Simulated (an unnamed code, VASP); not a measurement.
# BeIr2 in VASP and in the unnamed code

INCAR

```
SYSTEM = BeIr2
  PREC = Accurate
  ENCUT = 600
  EDIFF = 1E-6
  ISMEAR = 0
  SIGMA = 0.1
  LREAL = .FALSE.
  LASPH = .TRUE.
  NELM = 100
  ALGO = Normal
  ISIF = 3
  LWAVE = .FALSE.
  LCHARG = .FALSE.
  GGA = PE
  IBRION = 2
  NSW = 90
  EDIFFG = -0.04
```

Contents of KPOINTS:

```
regular mesh
0
G
  4 4 6
  0 0 0
```

File POSCAR:

```
BeIr2
1.0
    4.0729630385      0.0000000000      0.0000000000
    0.0000000000      4.9710199565      0.0000000000
    0.0000000000      0.0000000000      3.1032448440
Be Ir
2 4
Direct
    0.0000000000      0.0000000000      0.0000000000
    0.5000000000      0.5000000000      0.5000000000
    0.2004000000      0.3787000000      0.0000000000
    0.7996000000      0.6213000000      0.0000000000
    0.7004000000      0.1213000000      0.5000000000
    0.2996000000      0.8787000000      0.5000000000
```

Input for the unnamed code:

```yaml
crystal:
  lattice:
    - [4.0729630385, 0.0, 0.0]
    - [0.0, 4.9710199565, 0.0]
    - [0.0, 0.0, 3.103244844]
  atoms:
    - { symbol: Be, position: [0.0, 0.0, 0.0] }
    - { symbol: Be, position: [0.5, 0.5, 0.5] }
    - { symbol: Ir, position: [0.2004, 0.3787, 0.0] }
    - { symbol: Ir, position: [0.7996, 0.6213, 0.0] }
    - { symbol: Ir, position: [0.7004, 0.1213, 0.5] }
    - { symbol: Ir, position: [0.2996, 0.8787, 0.5] }
basis:
  ecutwfc: 420
kpoints:
  mp_grid: { grid: [4, 4, 6] }
hamiltonian:
  xc: pbe
scf:
  occupations: { method: gaussian, width: 0.1 }
  lower_state_search: "off"
output:
  forces: true
  stress: true
  eigenvalues: true
relax:
  adjacent_minimum: "off"
  f_tol: 0.04
  max_steps: 70
  cell: { stress_tol: 0.4 }
```

Alike in both runs: task relaxation of cell and atoms; functional PBE; k mesh 4 × 4 × 6; occupations gaussian, width 0.1 eV; no spin polarisation.

|  | VASP | unnamed code |
| --- | --- | --- |
| version | VASP 6.6.1 | unnamed code |
| potentials or method | VASP PAW PBE potentials, release 64 (Be, Ir), cutoff 600 eV | scalar-relativistic, plane waves, PAW |
| valence electrons in the cell | 40 | 72 |

|  | VASP | unnamed code | unnamed code less VASP |
| --- | --- | --- | --- |
| gap on the k mesh at the Fermi level, each at its own relaxed structure (eV) | none | none | - |
| relaxed volume (Å³/atom) | 13.31 | 13.27 | -0.038 |
| relaxed length of the cell vector where the two differ most in proportion (Å) | 3.796 | 3.786 | -0.0099 |

A gap of «none» marks a metal or a gap that the smearing closes. VASP's potentials hold 40 valence electrons a cell and the unnamed code's 72, so a difference there can come from the potentials and not from the codes.

The k mesh is coarse, so the values compare programs but aren't converged. Neither program's run includes spin-orbit coupling. Noted on VASP's run: the volume moved by over 15 %; too few bands were computed for a metal, which may touch its energy and stress.

Time and hardware:

|  | VASP | unnamed code |
| --- | --- | --- |
| wall time | not given | 122 s |
| run on | 1 core | 1 thread |
| processor | Intel Xeon 6975P-C (Granite Rapids) | Arm Neoverse V1 |
| launch command | `mpirun -np 1 vasp_std > vasp.out` | `dft run input.yaml --threads 1 --pin off --max-ram 2560MiB --backend cpu --events-out ev --progress --plain --runs-dir out` |

Each run was timed once on a host shared with other jobs, which can slow it. The unnamed code's time covers its whole relaxation, of 20 steps. The unnamed code was a development build. These times show the scale of the cost.

Checking the settings:

There is a warning in the output of the VASP run above:

```
Your highest band is occupied at some k-points! Unless you are
performing a calculation for an insulator or semiconductor, without
unoccupied bands, you have included TOO FEW BANDS!! Please increase
the parameter NBANDS in file INCAR to ensure that the highest band
is unoccupied at all k-points. It is always recommended to include
a few unoccupied bands to accelerate the convergence of
molecular-dynamics runs (even for insulators or semiconductors),
since the presence of unoccupied bands improves wavefunction
prediction and helps to suppress 'band-crossings'.
```

With 24 bands the highest one wasn't always empty. A run without an empty band can't tell whether further states should be occupied, and if they should, its results are off.

So the calculation was run again with this line in the INCAR, all else as before:

```
NBANDS = 34
```

The warning no longer appears.

|  | first run | second run |
| --- | --- | --- |
| relaxed volume per atom (Å³) | 13.31 | 13.31 |
| relaxed length of the third cell vector (Å) | 3.796 | 3.785 |

Here the values hardly move, which could only be known by checking.

Both runs used VASP 6.6.1, the later one in a build with local bug fixes.
